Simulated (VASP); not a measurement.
## Re (an interface model): relaxation of cell and atoms with PBE

Re (an interface model):

```
Re
1.0
     2.77576    0.00000    0.00000
    -1.38788    2.40388    0.00000
     0.00000    0.00000   26.85249
Re
12
Direct
  0.00000 0.00000 0.00000
  0.33333 0.66667 0.08333
  0.00000 0.00000 0.16667
  0.33333 0.66667 0.25000
  0.66667 0.33333 0.33333
  0.00000 0.00000 0.41667
  0.66667 0.33333 0.50000
  0.00000 0.00000 0.58333
  0.33333 0.66667 0.66667
  0.66667 0.33333 0.75000
  0.33333 0.66667 0.83333
  0.66667 0.33333 0.91667
```

The cell was built by a generator and needn't be a form met in nature.

* Program: VASP 6.6.1
* Task: relaxation of cell and atoms
* Functional: PBE
* Potentials or basis: VASP PAW PBE potentials, release 64 (Re)
* Cutoff: 520 eV
* k mesh: 19 × 19 × 3
* Occupations: methfessel-paxton, width 0.1 eV
* Spin: no spin polarisation
* Dipole correction: no
* Further INCAR settings: ALGO = Normal; EDIFF = 1e-06; IBRION = 2; EDIFFG = -0.01; NSW = 90; ISIF = 3

```json
{
  "Relaxed volume": "14.95 Å³/atom",
  "Relaxed cell": "a = 2.776 Å, b = 2.776 Å, c = 26.887 Å, α = 90.00°, β = 90.00°, γ = 120.00°",
  "Space group after relaxing (to 0.05 Å)": "R-3m (No. 166)",
  "Energy gained by relaxing": "0.5 meV/atom",
  "Ionic steps": "7",
  "Pressure after relaxing": "-0.2 GPa",
  "Largest force after relaxing": "0.005 eV/Å"
}
```

Forces on the atoms (eV/Å):
```
Re   0.000  0.000 -0.005
Re   0.000  0.000 -0.001
Re   0.000  0.000  0.001
Re   0.000  0.000  0.005
Re   0.000  0.000 -0.005
Re   0.000  0.000 -0.001
Re   0.000  0.000  0.001
Re   0.000  0.000  0.005
Re   0.000  0.000 -0.005
Re   0.000  0.000 -0.001
Re   0.000  0.000  0.001
Re   0.000  0.000  0.005
```

Stress tensor (GPa, compression positive):
```
-0.36  0.00  0.00
 0.00 -0.36  0.00
 0.00  0.00  0.03
```

The path:
```tsv
step	energy change (eV)	largest force (eV/Å)	pressure (GPa)	volume (Å³)
1	0.0000	0.1414	0.25	179.18
2	-0.0027	0.0525	-1.06	179.80
3	-0.0032	0.0794	-0.69	179.62
4	-0.0051	0.0515	-0.12	179.35
5	-0.0052	0.0452	-0.23	179.41
6	-0.0056	0.0175	-0.23	179.41
7	-0.0057	0.0051	-0.23	179.40
```

Final structure:
```cif
data_structure
_symmetry_space_group_name_H-M 'P 1'
_symmetry_Int_Tables_number 1
_cell_length_a 2.7758
_cell_length_b 2.7758
_cell_length_c 26.8868
_cell_angle_alpha 90.000
_cell_angle_beta 90.000
_cell_angle_gamma 120.000
_cell_volume 179.40
loop_
_atom_site_label
_atom_site_type_symbol
_atom_site_fract_x
_atom_site_fract_y
_atom_site_fract_z
_atom_site_occupancy
Re1 Re 0.00000 0.00000 0.99989 1
Re2 Re 0.33333 0.66667 0.08377 1
Re3 Re 0.00000 0.00000 0.16623 1
Re4 Re 0.33333 0.66667 0.25011 1
Re5 Re 0.66667 0.33333 0.33322 1
Re6 Re 0.00000 0.00000 0.41711 1
Re7 Re 0.66667 0.33333 0.49956 1
Re8 Re 0.00000 0.00000 0.58344 1
Re9 Re 0.33333 0.66667 0.66656 1
Re10 Re 0.66667 0.33333 0.75044 1
Re11 Re 0.33333 0.66667 0.83289 1
Re12 Re 0.66667 0.33333 0.91678 1
```

Levels at points of the mesh, in eV from the Fermi level:
| k point | band 39 | band 40 | band 41 | band 42 | band 43 | band 44 |
| --- | --- | --- | --- | --- | --- | --- |
| (0.00, 0.00, 0.00) | -1.52 | -1.29 | -1.29 | -1.07 | -1.07 | -1.07 |

Wall time 26 min on 8 MPI ranks on Intel(R) Xeon(R) 6975P-C (Granite Rapids), on a shared host, peak memory 0.86 GiB a rank.

Caveat: the bands computed are all filled at some k points, so no gap is given. Spin-orbit coupling is left out, which matters for the levels of Re.

Command line:

```sh
cat potpaw_PBE.64/Re/POTCAR > POTCAR
mpirun -np 8 vasp_std > vasp.out
```

A second look at the settings:

The output of the VASP run above holds a warning:

```
Your highest band is occupied at some k-points! Unless you are
performing a calculation for an insulator or semiconductor, without
unoccupied bands, you have included TOO FEW BANDS!! Please increase
the parameter NBANDS in file INCAR to ensure that the highest band
is unoccupied at all k-points. It is always recommended to include
a few unoccupied bands to accelerate the convergence of
molecular-dynamics runs (even for insulators or semiconductors),
since the presence of unoccupied bands improves wavefunction
prediction and helps to suppress 'band-crossings'.
```

With 50 bands the highest one wasn't always empty. A run without an empty band can't tell whether further states should be occupied, and if they should, its results are off.

The run was repeated with this line in the INCAR, and nothing else changed:

```
NBANDS = 70
```

The warning no longer appears.

|  | first run | second run |
| --- | --- | --- |
| relaxed volume per atom (Å³) | 14.95 | 14.95 |

Here the values hardly move, which could only be known by checking. Both runs hold part of the cell fixed (LATTICE_CONSTRAINTS).

Both runs used VASP 6.6.1, the later one in a build with local bug fixes. The second took 6.7 h on one core of an Intel Xeon Platinum 8375C, on a shared host.
